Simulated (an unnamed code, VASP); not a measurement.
## SnSe2: VASP beside the unnamed code

Wanted: the spread between two codes on one cell, functional and k mesh. Of the first pair: The structure shown is the start of the unnamed-code relaxation below; VASP solves that cell, so the two are compared at the walk's first step.

Method: plane waves, with VASP 6.6.1 beside it; LDA, in the unnamed code.

## Step 1: Starting point

The cell holds 3 atoms: 1 Sn and 2 Se. Its edges and angles: a = 3.800 Å, b = 3.800 Å, c = 29.927 Å, α = 90.0°, β = 90.0°, γ = 120.0°. Vacuum lies along c. The height across the vacuum is the one that the program set for its solve, not the one typed.

## Step 2: unnamed code: relaxation, LDA

The unnamed code runs on its NC files.

The two programs are compared at the cell with which this relaxation starts, whose forces are those of its first step.

The input, input.yaml:

```yaml
crystal:
  lattice:
    - [3.8, 0.0, 0.0]
    - [-1.9, 3.2909, 0.0]
    - [0.0, 0.0, 16.1]
  atoms:
    - { symbol: Sn, position: [0.0, 0.0, 0.5] }
    - { symbol: Se, position: [0.333333, 0.666667, 0.595143] }
    - { symbol: Se, position: [0.666667, 0.333333, 0.404857] }
  periodic: [true, true, false]
kpoints:
  mp_grid: { grid: [9, 9, 1] }
hamiltonian:
  xc: lda
  pseudopotentials: { kind: nc, accuracy: standard }
scf:
  occupations: { method: gaussian, width: 0.02 }
output:
  forces: true
  stress: true
  eigenvalues: true
  write_density: true
  write_potential: true
  elf: true
  volumetric_format: npy
relax:
  adjacent_minimum: "off"
  f_tol: 0.003
  max_steps: 80
  cell: { stress_2d_tol: 0.02 }
```

On the command line:

```sh
$ dft run input.yaml --threads 4 --pin off --max-ram 8192MiB --backend cpu --events-out ev --progress --plain --runs-dir out
```

Numbers of over 12 decimals in the logs are rounded to 6 here.

The log of the run:

```text
Warning: crystal.periodic: the lattice vector that does not repeat stood 0.000° off the slab's normal, 16.100 Å along it as the deck builds it. The run solves the slab on a vector along the normal, 29.927 Å long, with every atom where it was (on the deck's vector they left 13.04 Å outside them, and the widest stretch free of ions among them is 1.53 Å). A fractional position that the run reports is one of the run's ce [...]
Warning: the atoms were moved onto the symmetric positions of the space group found under crystal.symmetry.tolerance 1.0e-5 (fractional; no operation is sought that the atoms, as they stand in a round, miss by more than twice it, and no atom is moved by as much as it), and the run uses the moved positions. Before a round's move an operation carried an atom to 3.80e-6 Å from where it should land, the largest such dist [...]
[...]
SCF iter   9: F=—  HF=-8734.063394 eV  |F-HF|=—  |Δ(HF+E_count)|=  7.28e-11  Δρ=1.03e-7  dr2=2.65e-11  ethr=1.79e-12  ⟨swp⟩=2.9  Hψ=683  notcnv=0
SCF iter  10: F=-8734.063394 eV  HF=-8734.063394 eV  |F-HF|=5.09e-11  |Δ(HF+E_count)|=  1.46e-11  Δρ=2.43e-8  dr2=8.78e-13  ethr=1.00e-12  ⟨swp⟩=12.2  Hψ=2346  notcnv=0
SCF 3 converged in 10 iterations: F = -8734.063394 eV  dr2 = 8.78e-13
relax step   3: F+E_penalty+E_count = -8734.06339420 eV  Δ(F+E_penalty+E_count) = -1.741e-2 eV  max|allowed force component| = 2.144e-2 eV/Å  Δτ_max = 0.0463 Å  P = -0.223 N/m  Ω = 370.550 Å³  energy of the carried Pulay correction = +4.983e-5 eV  fix = [c, alpha, beta]  reactions: c -0.000 N/m  (10 SCF iters, accepted)
[...]
relax step   4: F+E_penalty+E_count = -8734.06371556 eV  Δ(F+E_penalty+E_count) = -3.214e-4 eV  max|allowed force component| = 8.895e-3 eV/Å  Δτ_max = 0.0004 Å  P = -0.092 N/m  Ω = 369.572 Å³  energy of the carried Pulay correction = +6.307e-5 eV  fix = [c, alpha, beta]  reactions: c -0.000 N/m  (4 SCF iters, dr2 threshold 7.27e-8 eV, accepted)
[...]
relax step   5: F+E_penalty+E_count = -8734.06378762 eV  Δ(F+E_penalty+E_count) = -7.206e-5 eV  max|allowed force component| = 7.072e-5 eV/Å  Δτ_max = 0.0003 Å  P = +0.001 N/m  Ω = 368.886 Å³  energy of the carried Pulay correction = +7.238e-5 eV  fix = [c, alpha, beta]  reactions: c +0.000 N/m  (4 SCF iters, dr2 threshold 1.24e-8 eV, accepted)
[...]
relax step   6: F+E_penalty+E_count = -8734.06372826 eV  Δ(F+E_penalty+E_count) = +5.936e-5 eV  max|allowed force component| = 8.154e-5 eV/Å  Δτ_max = 0.0000 Å  P = -0.001 N/m  Ω = 368.886 Å³  fix = [c, alpha, beta]  reactions: c -0.000 N/m  stress off target by 7.72e-4 N/m on what of the cell is left free  SCF on the basis re-selected at this cell (its energy is not comparable with the rows above)  (8 SCF iters)
basis re-selected at this cell: Δ(F+E_penalty+E_count) = +5.936e-5 eV, ΔP = -0.002 N/m vs the last step (what re-selecting the basis moved, of the pressure what is left beyond the Pulay correction that the steps carried, after the strain that the cell walked since its last selection, with what the two solves' SCF thresholds leave and, on support functions, any second-order correction that the steps lacked; it is no m [...]
SCF converged after 8 iterations
Free energy (F): -8734.063728 eV
Harris-Foulkes:  -8734.063728 eV  (|F-HF|=2.18e-11)
Internal energy: -8734.063728 eV  (E = F + TS)
E sigma→0 (E₀):  -8734.063728 eV
Fermi energy:    -5.770605 eV
--- Per-component energies (eV) ---
  E_band       = -1514.447570
  E_kinetic    = 5542.514251
  E_local      = -97712.246419  (includes V_loc(G=0)·N_el)
  E_nonlocal   = -3379.715948
  E_hartree    = 47649.728292
  E_xc         = -1889.829636
  E_vxc        = -1264.456028  (∫ρ·V_xc dr)
  E_ewald      = 41055.485732
  E_smearing   = -0.000000  (= −TS)
  E_closure    = 0.000000  (closes the sum)
  Σ components = -8734.063728   (vs F -8734.063728, Δ=0.00e0)
--- Forces (eV/Å), atoms counted from 1 ---
  atom   1  Sn    -0.00000000     0.00000000     0.00000000
  atom   2  Se     0.00000000     0.00000000     0.00008154
  atom   3  Se     0.00000000    -0.00000000    -0.00008154
  max |Σ_I F_I| component: 3.37e-29 eV/Å
--- 2D stress c σ (N/m, compression-positive) ---
       -0.000772      -0.000000      -0.000000
       -0.000000      -0.000772       0.000000
       -0.000000       0.000000      -0.000000
  P = ½ c Tr σ = -0.0008 N/m
--- Band table (eV; the first three rows and the last of 12) ---
  k-point 0: bands = ["-53.0969", "-53.0969", "-53.0969", "-53.0969", "-53.0601", "-53.0601", "-53.0598", "-53.0598", "-53.0465", "-53.0464", "-27.2710", "-27.2710", "-27.2248", "-27.2122", "-27.2122", "-20.0163", "-18.5797", "-11.9603", "-7.4239", "-6.6385", "-6.6385", "-6.2148", "-6.2148", "-4.5668", "-3.1242", "-1.5453", "-1.5453", "-0.4272"]
  k-point 1: bands = ["-53.0969", "-53.0969", "-53.0968", "-53.0968", "-53.0601", "-53.0601", "-53.0598", "-53.0598", "-53.0465", "-53.0463", "-27.2767", "-27.2656", "-27.2211", "-27.2159", "-27.2119", "-19.8908", "-18.4887", "-11.9853", "-7.7075", "-7.3547", "-7.0320", "-6.8833", "-6.1359", "-3.9592", "-2.4772", "-1.6832 (-1.6832°)", "-1.2508", "-0.2992"]
  k-point 2: bands = ["-53.0969", "-53.0968", "-53.0966", "-53.0966", "-53.0601", "-53.0601", "-53.0599", "-53.0598", "-53.0463", "-53.0462", "-27.2935", "-27.2539", "-27.2260", "-27.2091", "-27.2087", "-19.5298", "-18.2535", "-12.1871", "-9.1535", "-7.9836", "-7.6554", "-7.1433", "-6.2166", "-4.1271", "-2.1864", "-0.7498 (-0.7498°)", "-0.6987", "-0.0796"]
  k-point 11: bands = ["-53.0965", "-53.0964", "-53.0964", "-53.0964", "-53.0603", "-53.0601", "-53.0601", "-53.0599", "-53.0460", "-53.0460", "-27.2879", "-27.2879", "-27.2139", "-27.2139", "-27.1886", "-17.9537", "-17.9537", "-13.5521", "-10.0153", "-10.0153", "-9.6502", "-7.0994", "-7.0994", "-4.3689", "-0.9574", "-0.9574", "0.4902", "1.9802"]
  ° read free of the cell's end (the report's vacuum.weakly_bound_levels)
--- Relaxed structure (5 steps of the walk, 4 accepted, 1 SCFs on fresh bases) ---
  F+E_penalty+E_count = -8734.06372826 eV   max|allowed force component| = 8.154e-5 eV/Å   (the final SCF, on the basis selected at the relaxed cell)
  cell:  # Å, volume = 368.8857 Å³
    - [3.772659, 0.0, 0]
    - [-1.886329, 3.267218, 0]
    - [0, 0, 29.9272092]
  atoms:
    - { symbol: Sn, position: [0, 0, 0.268986] }
    - { symbol: Se, position: [0.333333, 0.666667, 0.321742] }
    - { symbol: Se, position: [0.666667, 0.333333, 0.216230] }
```

The job ended after 71 s (4 threads of Arm Neoverse V1, shared host; peak memory 1.6 GiB).

## Step 3: VASP: single point, LDA, start cell, pair 1

The same cell, functional (in two slightly different forms), mesh and smearing now go to VASP, with its own data sets.

Lines of VASP's logs that name or quote its potential files are left out.

The input, INCAR:

```
SYSTEM = SnSe2
PREC = Accurate
ENCUT = 400
EDIFF = 1E-06
NELM = 120
ISMEAR = 0
SIGMA = 0.02
LREAL = .FALSE.
ALGO = Normal
GGA = CA
NBANDS = 19
LORBIT = 11
LWAVE = .FALSE.
LCHARG = .FALSE.
ISIF = 2
LDIPOL = .TRUE.
IDIPOL = 3
DIPOL = 0.5 0.5 0.269
LVHAR = .TRUE.
LASPH = .TRUE.
GGA_COMPAT = .FALSE.
EFERMI = MIDGAP
NELMDL = -8
KPAR = 2
```

The input, POSCAR:

```
SnSe2
1.0
    3.8000020000      0.0000000000      0.0000000000
   -1.9000010000      3.2908980000      0.0000000000
    0.0000000000      0.0000000000     29.9272090000
Sn Se
1 2
Direct
    0.0000000000      0.0000000000      0.2689859920
    0.3333333333      0.6666666667      0.3201702504
    0.6666666667      0.3333333333      0.2178017335
```

The input, KPOINTS:

```
Automatic mesh
0
Gamma
9 9 1
0 0 0
```

The projector-augmented-wave data sets are Sn_d and Se (LDA family, release 64).

On the command line:

```sh
$ mpirun -np 2 vasp_std
```

The log of the run:

```text
[banner, memory and clock lines left out]
running    2 mpi-ranks, on    1 nodes
 distrk:  each k-point on    1 cores,    2 groups
 distr:  one band on    1 cores,    1 groups

 POSCAR found type information on POSCAR SnSe
 POSCAR found :  2 types and       3 ions
 LDA part: xc-table for (Slater(with rela. corr.)+CA(PZ))
 , standard interpolation
 POSCAR, INCAR and KPOINTS ok, starting setup
 FFT: planning ... GRIDC
 FFT: planning ... GRID_SOFT
 FFT: planning ... GRID
 WAVECAR not read
 entering main loop
       N       E                     dE             d eps       ncg     rms          rms(c)
DAV:   1     0.165329617915E+03    0.16533E+03   -0.94635E+03   552   0.844E+02
DAV:   2     0.513046170961E+01   -0.16020E+03   -0.15626E+03   610   0.212E+02
DAV:   3    -0.134451085732E+02   -0.18576E+02   -0.18527E+02   569   0.850E+01
DAV:   4    -0.139328225581E+02   -0.48771E+00   -0.48707E+00   639   0.171E+01
DAV:   5    -0.139437364359E+02   -0.10914E-01   -0.10913E-01   665   0.243E+00
DAV:   6    -0.139439554696E+02   -0.21903E-03   -0.21903E-03   625   0.287E-01
DAV:   7    -0.139439710796E+02   -0.15610E-04   -0.15610E-04   687   0.601E-02
DAV:   8    -0.139439711709E+02   -0.91304E-07   -0.91203E-07   561   0.547E-03    0.534E+00
DAV:   9    -0.136538233006E+02    0.29015E+00   -0.54409E-01   693   0.791E+00    0.341E+00
DAV:  10    -0.136149665351E+02    0.38857E-01   -0.24761E-01   586   0.327E+00    0.461E-01
DAV:  11    -0.136093341899E+02    0.56323E-02   -0.30431E-02   629   0.182E+00    0.282E-01
DAV:  12    -0.136093257041E+02    0.84859E-05   -0.23142E-03   515   0.287E-01    0.666E-02
DAV:  13    -0.136093618430E+02   -0.36139E-04   -0.16366E-04   638   0.122E-01    0.307E-02
DAV:  14    -0.136094467139E+02   -0.84871E-04   -0.49273E-05   557   0.412E-02    0.791E-03
DAV:  15    -0.136094800054E+02   -0.33292E-04   -0.40019E-06   609   0.107E-02    0.782E-03
DAV:  16    -0.136095830438E+02   -0.10304E-03   -0.20237E-05   464   0.152E-02    0.503E-03
DAV:  17    -0.136096176195E+02   -0.34576E-04   -0.19971E-06   494   0.504E-03    0.276E-03
DAV:  18    -0.136096541772E+02   -0.36558E-04   -0.40961E-06   424   0.798E-03    0.285E-03
DAV:  19    -0.136096574404E+02   -0.32632E-05   -0.66706E-08   511   0.206E-03    0.119E-03
DAV:  20    -0.136096691420E+02   -0.11702E-04   -0.47768E-07   433   0.300E-03    0.126E-03
DAV:  21    -0.136096710112E+02   -0.18692E-05   -0.37086E-08   494   0.106E-03    0.779E-04
DAV:  22    -0.136096722936E+02   -0.12825E-05   -0.40620E-08   472   0.860E-04    0.151E-04
DAV:  23    -0.136096733658E+02   -0.10721E-05   -0.12273E-08   435   0.399E-04    0.235E-04
DAV:  24    -0.136096739501E+02   -0.58428E-06   -0.62787E-09   431   0.269E-04
   1 F= -.13609674E+02 E0= -.13609674E+02  d E =0.000000E+00
```

Hardware: 2 MPI ranks of Intel Xeon Platinum 8375C at 2.90GHz (Ice Lake), shared host.

(Part 1 of 2 ends here.)

[Lines on the potential files, build, host, timing and source positions are cut from VASP's logs without a mark.]

[Logs are printed without paths, hosts, clocks, repeated set-up lines and the standing remarks that a program may print on its own settings, such as how far it seeks lower states.]

[Hosts, paths, dates, database ids (printed as entryN), source tags and the programs' standing remarks are cut or masked in the printed files.]
